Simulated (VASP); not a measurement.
Si3As:

```
Si As
1.0
     3.24820    0.00000    0.00000
     0.00000    3.24820    0.00000
     0.00000    0.00000    6.00225
Si As
3 1
Direct
  0.50000 0.50000 0.27983
  0.50000 0.50000 0.72017
  0.00000 0.00000 0.50000
  0.00000 0.00000 0.00000
```

The cell was built from a structure type or drawn by symmetry, and may not be a known phase.

- Program: VASP 6.6.1
- Task: relaxation of cell and atoms
- Functional: PBE
- Potentials or basis: VASP PAW PBE potentials, release 64 (Si, As)
- Cutoff: 600 eV
- k mesh: 14 × 14 × 8
- Occupations: gaussian, width 0.1 eV
- Spin: no spin polarisation

At the start: pressure 0.3 GPa; volume 15.83 Å³/atom.

Q: Where does the relaxation end?

A: Over 19 steps the energy falls by 7.1 meV/atom and the volume is 15.93 Å³/atom (+0.6 %); space group P4/mmm (No. 123, to 0.1 Å) before and after.

The path:
```
step  energy change (eV)  largest force (eV/Å)  pressure (GPa)  volume (Å³)
   1              0.0000                0.0600            0.31        63.33
   2             -0.0049                0.0399           -0.08        63.61
   3             -0.0176                0.0095           -1.15        64.44
   4             -0.0035                0.0557           -2.60        66.05
   5             -0.0194                0.0080           -1.50        64.79
   6             -0.0213                0.0116           -1.40        64.73
   7             -0.0254                0.0070           -1.09        64.54
   8             -0.0186                0.0023           -0.24        64.13
   9             -0.0261                0.0016           -0.89        64.43
  10             -0.0261                0.0024           -0.92        64.45
  11             -0.0271                0.0086           -0.70        64.26
  12             -0.0283                0.0214           -0.18        63.83
  13             -0.0283                0.0234           -0.09        63.77
  14             -0.0284                0.0217           -0.07        63.75
  15             -0.0284                0.0176           -0.01        63.71
  16             -0.0284                0.0093            0.10        63.64
  17             -0.0284                0.0148            0.03        63.69
  18             -0.0285                0.0111            0.01        63.70
  19             -0.0285                0.0018           -0.04        63.72
```

Final structure:
```
CELL_PARAMETERS angstrom
3.32416 0.00000 0.00000
0.00000 3.32416 0.00000
0.00000 0.00000 5.76665
ATOMIC_POSITIONS crystal
Si 0.50000 0.50000 0.27563
Si 0.50000 0.50000 0.72437
Si 0.00000 0.00000 0.50000
As 0.00000 0.00000 0.00000
```

Caveat: the highest band isn't always empty, so the run may have too few bands.

Cost: the PBE cell relaxation behind this (4 atoms in its input) took 33 min of wall time on one MPI rank of Intel Xeon 8259CL. The command was `mpirun -np 1 vasp_std > vasp.out`. The host was shared with other jobs, which can slow a run.

Checking the settings:

There is a warning in the output of the VASP run above:

```
Your highest band is occupied at some k-points! Unless you are
performing a calculation for an insulator or semiconductor, without
unoccupied bands, you have included TOO FEW BANDS!! Please increase
the parameter NBANDS in file INCAR to ensure that the highest band
is unoccupied at all k-points. It is always recommended to include
a few unoccupied bands to accelerate the convergence of
molecular-dynamics runs (even for insulators or semiconductors),
since the presence of unoccupied bands improves wavefunction
prediction and helps to suppress 'band-crossings'.
```

With 12 bands the highest one wasn't always empty. A run without an empty band can't tell whether further states should be occupied, and if they should, its results are off.

The run was repeated with this line in the INCAR, and nothing else changed:

```
NBANDS = 18
```

The warning no longer appears.

|  | first run | second run |
| --- | --- | --- |
| relaxed volume per atom (Å³) | 15.93 | 15.93 |
| relaxed length of the first cell vector (Å) | 3.324 | 3.324 |
| relaxed length of the third cell vector (Å) | 5.767 | 5.767 |

Here the values hardly move, which could only be known by checking. The table's cell vectors are those of the input file, which needn't be the axes named or drawn above.

Both runs used VASP 6.6.1, the later one in a build with local bug fixes. The second took 23 min on one core of an Intel Xeon Platinum 8375C, on a shared host.
